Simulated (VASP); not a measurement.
# GW-BSE spectrum of CsSnBr3, part 2 of 3

Wanted: the lowest vertical excitons of CsSnBr3 and its absorption. The cell has space group Pm-3m, a computed entry that need not be the common form of this compound. The start is a computed cell from the Materials Project.

VASP 6.6.1, plane waves and PAW; the level of theory is named at each step.

So far. Step 2 (Relaxation): The forces stay under 1e-4 eV/Å. Step 3 (Ground state): The cell has a gap of 0.498 eV on mesh and path. Spin-orbit coupling is left out, which can shift or reorder these edges.

## (4) Empty bands

Level of this step: PBE; plane waves and PAW (Cs_sv_GW, Sn_d_GW, Br_GW) (VASP).

ALGO = Exact makes the empty bands from the converged ground state in one step. LOPTICS writes the k-derivatives of the orbitals (WAVEDER), which give the long-wavelength limit of the screening.

Contents of INCAR:

```
SYSTEM = CsSnBr3
PREC = Accurate
ENCUT = 300
ISMEAR = 0
SIGMA = 0.01
LREAL = .FALSE.
GGA = PE
NBANDS = 456
ALGO = Exact
NELM = 1
LWAVE = .TRUE.
LCHARG = .FALSE.
LOPTICS = .TRUE.
NEDOS = 1000
CSHIFT = 0.1
```

Contents of POSCAR:

```
CsSnBr3
1.0
    5.8390056100      0.0000000000      0.0000000000
    0.0000000000      5.8390056100      0.0000000000
    0.0000000000      0.0000000000      5.8390056100
Cs Sn Br
1 1 3
Direct
    0.0000000000      0.0000000000      0.0000000000
    0.5000000000      0.5000000000      0.5000000000
    0.5000000000      0.0000000000      0.5000000000
    0.5000000000      0.5000000000      0.0000000000
    0.0000000000      0.5000000000      0.5000000000
```

Contents of KPOINTS:

```
Automatic mesh
0
Gamma
4 4 4
0 0 0
```

PAW data sets: Cs_sv_GW, Sn_d_GW and Br_GW (PBE family, release 64).

The run is started by

```sh
> mpirun -np 8 vasp_std
```

The log of the run:

```text
[banner, memory and clock lines left out]
running    8 mpi-ranks, on    1 nodes
 distrk:  each k-point on    8 cores,    1 groups
 distr:  one band on    1 cores,    8 groups

 POSCAR found type information on POSCAR CsSnBr
 POSCAR found :  3 types and       5 ions
 [... a notice as in an earlier step ...]

 LDA part: xc-table for (Slater+PW92), standard interpolation
 found WAVECAR, reading the header
  number of bands has changed, file:    28 present:   456
  trying to continue reading WAVECAR, but it might fail
 POSCAR, INCAR and KPOINTS ok, starting setup
 FFT: planning ... GRIDC
 FFT: planning ... GRID_SOFT
 FFT: planning ... GRID
 reading WAVECAR
 random initialization beyond band           28
 the WAVECAR file was read successfully
 initial charge from wavefunction
 entering main loop
       N       E                     dE             d eps       ncg     rms          rms(c)
DIA:   1    -0.174359513560E+02   -0.17436E+02    0.00000E+00     0   0.000E+00
   1 F= -.17435951E+02 E0= -.17435951E+02  d E =-.501575E-12
 writing wavefunctions
 optical routines
 imaginary and real dielectric function
 recalculating local potential from charge density
 direction            1
 direction            2
 direction            3
```

Wall time 52 s (8 MPI ranks of AMD EPYC 7R43, shared host); peak memory 2.5 GiB.

Parts of OUTCAR (step 4):

```text
The static configuration has the point symmetry O_h .

 Found     10 irreducible k-points:

   k-points           NKPTS =     10   k-points in BZ     NKDIM =     10   number of bands    NBANDS=    456

   NELECT =      44.0000    total number of electrons

 E-fermi :   2.1975

 k-point     2 :       0.2500    0.0000    0.0000
  band No.  band energies     occupation
    ...
     18      -0.9153      2.00000
     19      -0.9043      2.00000
     20      -0.7715      2.00000
     21      -0.7715      2.00000
     22      -0.6018      2.00000
     23       4.9730      0.00000
     24       5.3725      0.00000
     25       5.8349      0.00000
     26       5.9016      0.00000
     27       6.3198      0.00000
    ...

 k-point     3 :       0.5000    0.0000    0.0000
  band No.  band energies     occupation
    ...
     18      -1.0105      2.00000
     19      -0.9696      2.00000
     20      -0.8220      2.00000
     21      -0.8220      2.00000
     22       0.1688      2.00000
     23       3.6345      0.00000
     24       5.8404      0.00000
     25       6.4652      0.00000
     26       6.4919      0.00000
     27       6.4983      0.00000
    ...

  Total        0.7262094      0.7262094      0.7262094     -0.0000000     -0.0000000      0.0000000
  in kB        5.8446135      5.8446135      5.8446135     -0.0000000     -0.0000000      0.0000000
  external PRESSURE =       5.8446135 kB  Pullay stress =       0.0000000 kB

  FREE ENERGIE OF THE ION-ELECTRON SYSTEM (eV)
  ---------------------------------------------------
  free  energy   TOTEN  =       -17.4359513560 eV

  energy  without entropy=      -17.4359513560  energy(sigma->0) =      -17.43595136

 plasma frequency squared (from intraband transitions) (eV^2)
  --------------------------------------------------------------------------------------
       0.000      -0.000      -0.000
      -0.000       0.000      -0.000
      -0.000      -0.000       0.000

[... 12 parts as in an earlier step ...]

[... 1 further part left out ...]
```

The gap is read on the k-mesh alone, so it is an upper bound where the band edges lie off the mesh.

Numbers from this step:

```yaml
gap_on_the_k_mesh: 0.4975 eV
least_direct_gap_on_the_k_mesh: 0.4975 eV
```

WAVECAR now holds 456 bands for 44 electrons. Its independent-particle dielectric tensor has xx, yy, zz = 23.6, 23.6, 23.6 on this mesh, which isn't tested for convergence in mesh or bands and lacks local fields.

## (5) G0W0

This step: G0W0 on PBE; plane waves and PAW (Cs_sv_GW, Sn_d_GW, Br_GW) (VASP 6.6.1).

One pass of GW corrects the levels to first order, with G and W from the starting orbitals. LWAVE keeps the quasiparticle levels in WAVECAR, and the W files hold the screened interaction for the next step.

Contents of INCAR:

```
SYSTEM = CsSnBr3
PREC = Accurate
ENCUT = 300
ISMEAR = 0
SIGMA = 0.01
LREAL = .FALSE.
GGA = PE
NBANDS = 456
ALGO = EVGW0
NELMGW = 1
ENCUTGW = 100
NOMEGA = 48
PRECFOCK = Fast
NBANDSGW = 32
LWAVE = .TRUE.
LCHARG = .FALSE.
```

POSCAR is that of step 4.

KPOINTS is that of step 4.

The run is started by

```sh
> mpirun -np 8 vasp_std
```

The log of the run:

```text
[banner, memory and clock lines left out]
running    8 mpi-ranks, on    1 nodes
 distrk:  each k-point on    8 cores,    1 groups
 distr:  one band on    1 cores,    8 groups

 POSCAR found type information on POSCAR CsSnBr
 POSCAR found :  3 types and       5 ions
 [... a notice as in an earlier step ...]

|                                                                             |
|           W    W    AA    RRRRR   N    N  II  N    N   GGGG   !!!           |
|           W    W   A  A   R    R  NN   N  II  NN   N  G    G  !!!           |
|           W    W  A    A  R    R  N N  N  II  N N  N  G       !!!           |
|           W WW W  AAAAAA  RRRRR   N  N N  II  N  N N  G  GGG   !            |
|           WW  WW  A    A  R   R   N   NN  II  N   NN  G    G                |
|           W    W  A    A  R    R  N    N  II  N    N   GGGG   !!!           |
|                                                                             |
|     The default for ENCUTGWSOFT is different in this version of VASP.       |
|     please manually set ENCUTGWSOFT =100 in the INCAR file.                 |
|                                                                             |

 LDA part: xc-table for (Slater+PW92), standard interpolation
 found WAVECAR, reading the header
 POSCAR, INCAR and KPOINTS ok, starting setup
 FFT: planning ... GRIDC
 FFT: planning ... GRID_SOFT
 FFT: planning ... GRID
 reading WAVECAR
 the WAVECAR file was read successfully
 initial charge from wavefunction
 available memory per node:     77.91 GB, setting MAXMEM to     79776

 The Fermi energy was updated, please check that it is located mid-gap
 values below the HOMO (VB) or above the LUMO (CB) will cause erroneous energies
 E-fermi :   2.4027

 calculate exact exchange contribution
 the WAVEDER file was read successfully
|                                                                             |
|           W    W    AA    RRRRR   N    N  II  N    N   GGGG   !!!           |
|           W    W   A  A   R    R  NN   N  II  NN   N  G    G  !!!           |
|           W    W  A    A  R    R  N N  N  II  N N  N  G       !!!           |
|           W WW W  AAAAAA  RRRRR   N  N N  II  N  N N  G  GGG   !            |
|           WW  WW  A    A  R   R   N   NN  II  N   NN  G    G                |
|           W    W  A    A  R    R  N    N  II  N    N   GGGG   !!!           |
|                                                                             |
|     Automatic setting of frequency mesh for GW failed. Frequency mesh       |
|     properly not suitable for determining QP energies. Consider             |
|     increasing number of kpoints.                                           |
|                                                                             |

energies w=
    0.000    0.000    0.337    0.000    0.672    0.000    1.004    0.000
    1.333    0.000    1.656    0.000    1.974    0.000    2.287    0.000
    2.594    0.000    2.894    0.000    3.190    0.000    3.480    0.000
    3.767    0.000    4.050    0.000    4.331    0.000    4.610    0.000
    4.890    0.000    5.170    0.000    5.452    0.000    5.738    0.000
    6.030    0.000    6.328    0.000    6.635    0.000    6.952    0.000
    7.283    0.000    7.630    0.000    7.995    0.000    8.384    0.000
    8.800    0.000    9.248    0.000    9.736    0.000   10.272    0.000
   10.865    0.000   11.529    0.000   12.281    0.000   13.141    0.000
   14.143    0.000   15.324    0.000   16.743    0.000   18.484    0.000
   20.673    0.000   23.510    0.000   27.335    0.000   32.763    0.000
   41.053    0.000   55.231    0.000   84.877    0.000  184.880    0.000
 responsefunction array rank=     472
 LDA part: xc-table for (Slater+PW92), standard interpolation

 min. memory requirement per mpi rank    563.0 MB, per node   4504.3 MB

 allocating   6 responsefunctions rank=   472
 shmem allocating  48 responsefunctions rank=   472
 response function shared by NCSHMEM nodes    1
 Doing            6  frequencies on each core in blocks of           48
NQ=   1    0.0000    0.0000    0.0000,
|.........|.........|.........|.........|.........|.........|.........|.........
 performed       1513000 updates of chi_q(r,r)
 total number of BLAS operations       2574.03 Gflops
NQ=   2    0.2500    0.0000    0.0000,
|.........|.........|.........|.........|.........|.........|.........|.........
 performed       3960000 updates of chi_q(r,r)
 total number of BLAS operations       6469.39 Gflops
NQ=   3    0.5000    0.0000    0.0000,
|.........|.........|.........|.........|.........|.........|.........|.........
 performed       5911000 updates of chi_q(r,r)
 total number of BLAS operations       9860.06 Gflops
NQ=   4    0.2500    0.2500    0.0000,
|.........|.........|.........|.........|.........|.........|.........|.........
 performed       8767000 updates of chi_q(r,r)
 total number of BLAS operations      14674.45 Gflops
NQ=   5    0.5000    0.2500    0.0000,
|.........|.........|.........|.........|.........|.........|.........|.........
 performed      11623000 updates of chi_q(r,r)
 total number of BLAS operations      19220.00 Gflops
NQ=   6    0.5000    0.5000    0.0000,
|.........|.........|.........|.........|.........|.........|.........|.........
 performed      13545000 updates of chi_q(r,r)
 total number of BLAS operations      22588.69 Gflops
NQ=   7    0.2500    0.2500    0.2500,
|.........|.........|.........|.........|.........|.........|.........|.........
 performed      15817000 updates of chi_q(r,r)
 total number of BLAS operations      26156.92 Gflops
NQ=   8    0.5000    0.2500    0.2500,
|.........|.........|.........|.........|.........|.........|.........|.........
 performed      18498000 updates of chi_q(r,r)
 total number of BLAS operations      30462.17 Gflops
NQ=   9    0.5000    0.5000    0.2500,
|.........|.........|.........|.........|.........|.........|.........|.........
 performed      20887000 updates of chi_q(r,r)
 total number of BLAS operations      34437.08 Gflops
NQ=  10    0.5000    0.5000    0.5000,
|.........|.........|.........|.........|.........|.........|.........|.........
 performed      22400000 updates of chi_q(r,r)
 total number of BLAS operations      36697.45 Gflops
 resolving degeneracies of screened two electron integrals

 calculate QP shifts <psi_nk| G(iteration)W_0 |psi_nk>: iteration 1
 writing wavefunctions
 entering main loop
```

Elapsed: 11 min, on 8 MPI ranks; peak memory 4.6 GiB.

Parts of OUTCAR (step 5):

```text
   k-points           NKPTS =     10   k-points in BZ     NKDIM =     64   number of bands    NBANDS=    456

   NELECT =      44.0000    total number of electrons

 E-fermi :   2.4027

 QP shifts <psi_nk| G(iteration)W_0 |psi_nk>: iteration 1
 for sc-GW calculations column KS-energies equals QP-energies in previous step
 and V_xc(KS)=  KS-energies - (<T + V_ion + V_H > + <T+V_H+V_ion>^1  + <V_x>^1)
 k-point   1 :       0.0000    0.0000    0.0000
  band No.  KS-energies  QP-energies   sigma(KS)   V_xc(KS)     V^pw_x(r,r')   Z            occupation Imag(sigma)
    ...
     19      -0.8356      -1.8816     -13.6948     -12.2190     -16.2130       0.7088       2.0000       0.2073
     20      -0.7056      -1.6751     -13.8748     -12.5104     -16.3058       0.7106       2.0000       0.2051
     21      -0.7056      -1.6751     -13.8748     -12.5104     -16.3058       0.7106       2.0000       0.2051
     22      -0.7056      -1.6751     -13.8748     -12.5104     -16.3058       0.7106       2.0000       0.2051
     23       4.4032       4.5773      -5.9450      -6.1622      -2.6306       0.8021       0.0000      -0.1122
     24       5.4480       5.7596      -5.9621      -6.3511      -2.7000       0.8009       0.0000      -0.1163
     25       5.4480       5.7596      -5.9621      -6.3511      -2.7000       0.8009       0.0000      -0.1163
     26       6.0986       6.4896      -6.8145      -7.3114      -3.3146       0.7869       0.0000      -0.1260
    ...

 k-point   2 :       0.2500    0.0000    0.0000
  band No.  KS-energies  QP-energies   sigma(KS)   V_xc(KS)     V^pw_x(r,r')   Z            occupation Imag(sigma)
    ...
     19      -0.9043      -1.9558     -13.5323     -12.0482     -16.0440       0.7086       2.0000       0.2079
     20      -0.7715      -1.7602     -13.7793     -12.3866     -16.2324       0.7099       2.0000       0.2063
     21      -0.7715      -1.7602     -13.7793     -12.3866     -16.2324       0.7099       2.0000       0.2063
     22      -0.6018      -1.4529     -13.6294     -12.4420     -15.6975       0.7167       2.0000       0.2037
     23       4.9730       5.2127      -6.7632      -7.0670      -3.3816       0.7893       0.0000      -0.1149
     24       5.3725       5.7548     -10.1243     -10.6422      -6.1989       0.7383       0.0000      -0.1587
     25       5.8349       6.1690      -6.1391      -6.5589      -2.8127       0.7958       0.0000      -0.1193
     26       5.9016       6.2832      -6.2802      -6.7600      -2.9810       0.7954       0.0000      -0.1165
    ...

[... 7 parts as in an earlier step ...]

[... 8 further parts left out ...]
```

This step gave:

```
quasiparticle gap on the mesh                 : 1.121 eV
smallest direct quasiparticle gap on the mesh : 1.121 eV
gap of the starting orbitals on the mesh      : 0.4975 eV
```

GW takes the gap from 0.498 to 1.121 eV. Spin-orbit coupling is left out. The value holds for 456 bands, ENCUTGW = 100 eV and this mesh, and isn't shown to be converged in them. VASP warns that the automatic setting of its frequency mesh failed and advises more k points, so the value is in doubt.

## Rerun on a finer frequency grid

The log of the run of step 5 flags a fault:

```text
 -----------------------------------------------------------------------------
|                                                                             |
|           W    W    AA    RRRRR   N    N  II  N    N   GGGG   !!!           |
|           W    W   A  A   R    R  NN   N  II  NN   N  G    G  !!!           |
|           W    W  A    A  R    R  N N  N  II  N N  N  G       !!!           |
|           W WW W  AAAAAA  RRRRR   N  N N  II  N  N N  G  GGG   !            |
|           WW  WW  A    A  R   R   N   NN  II  N   NN  G    G                |
|           W    W  A    A  R    R  N    N  II  N    N   GGGG   !!!           |
|                                                                             |
|     Automatic setting of frequency mesh for GW failed. Frequency mesh       |
|     properly not suitable for determining QP energies. Consider             |
|     increasing number of kpoints.                                           |
|                                                                             |
 -----------------------------------------------------------------------------
```

With NOMEGA = 48 and the range left to VASP, the grid reaches 185 eV, and near 10 eV its points lie 0.54 eV apart. Its first step, 0.34 eV, is too large beside a starting gap of 0.50 eV. The warning suggests more k points, but the grid itself can be refined on the same mesh. Unless CSHIFT is set, fewer frequencies also mean a wider broadening of the response, and a wide broadening shifts the quasiparticle levels.

The cure is more frequencies, with the end of the grid's dense part (OMEGAMAX) set by hand. CSHIFT is fixed as well, or the broadening would change with every grid. After a fresh ground state and empty bands, the GW step runs with these changes:

```diff
-NOMEGA = 48
+NOMEGA = 384
+MAXMEM = 1400
+OMEGAMAX = 30
+CSHIFT = 0.2
```

MAXMEM only caps each rank's memory. One finer run alone wouldn't show convergence, so it is part of a series:

| run | NOMEGA | OMEGAMAX (eV) | CSHIFT (eV) | spacing near 10 eV (eV) | grid warning | gap (eV) | wall time |
| --- | --- | --- | --- | --- | --- | --- | --- |
| first run | 48 | default | default | 0.54 | yes | 1.121 | 11 min |
| the same again | 48 | default | default | 0.54 | yes | 1.121 | 6.5 min |
| test | 192 | 30 | 0.4 | 0.17 | no | 1.100 | 7.2 min |
| test | 192 | 30 | 0.2 | 0.17 | no | 1.039 | 7.5 min |
| rerun | 384 | 30 | 0.2 | 0.15 | no | 1.037 | 8.6 min |
| test | 384 | 30 | 0.1 | 0.15 | no | 1.010 | 8.1 min |

Doubling the grid from 192 to 384 points moves the gap by 2 meV, and the warning is gone. By the logs the larger grid is hardly any finer near 10 eV, so it doesn't test the spacing there. Halving the broadening from 0.4 to 0.2 eV moves it by 61 meV, and halving it again by 27 meV. Apart from that spacing, that leaves about 0.06 eV of doubt from the frequency integration. The first run was on 8 MPI ranks of AMD EPYC 7R43 (Zen 3), shared host. The new runs used another build of VASP 6.6.1, on 12 MPI ranks of AMD EPYC (Zen 5) in a virtual machine, shared host.

The quasiparticle gap on this mesh is 1.04 eV, not 1.12 eV: the first grid put it 0.08 eV (8 %) too high. The GW correction to the starting gap is +0.54 eV in place of +0.62 eV. Any other number above that rests on the quasiparticle levels is still that of the coarse grid. Convergence in the bands, the response cutoff and the k mesh is a separate matter, which this test doesn't settle.

(Continued in part 3 of 3.)

[Lines on the potential files, build, host, timing and source positions are cut from VASP's logs without a mark.]

[Logs are printed without paths, hosts, clocks, repeated set-up lines and the standing remarks that a program may print on its own settings, such as how far it seeks lower states.]

[Hosts, paths, dates, database ids (printed as entryN), source tags and the programs' standing remarks are cut or masked in the printed files.]

[Pressures printed for these runs are not shown converged in the cutoff: they can be off by several GPa and have the wrong sign.]

[In band tables of VASP the shares of atoms and orbitals are scaled to a sum of 1 inside the atoms' spheres.]
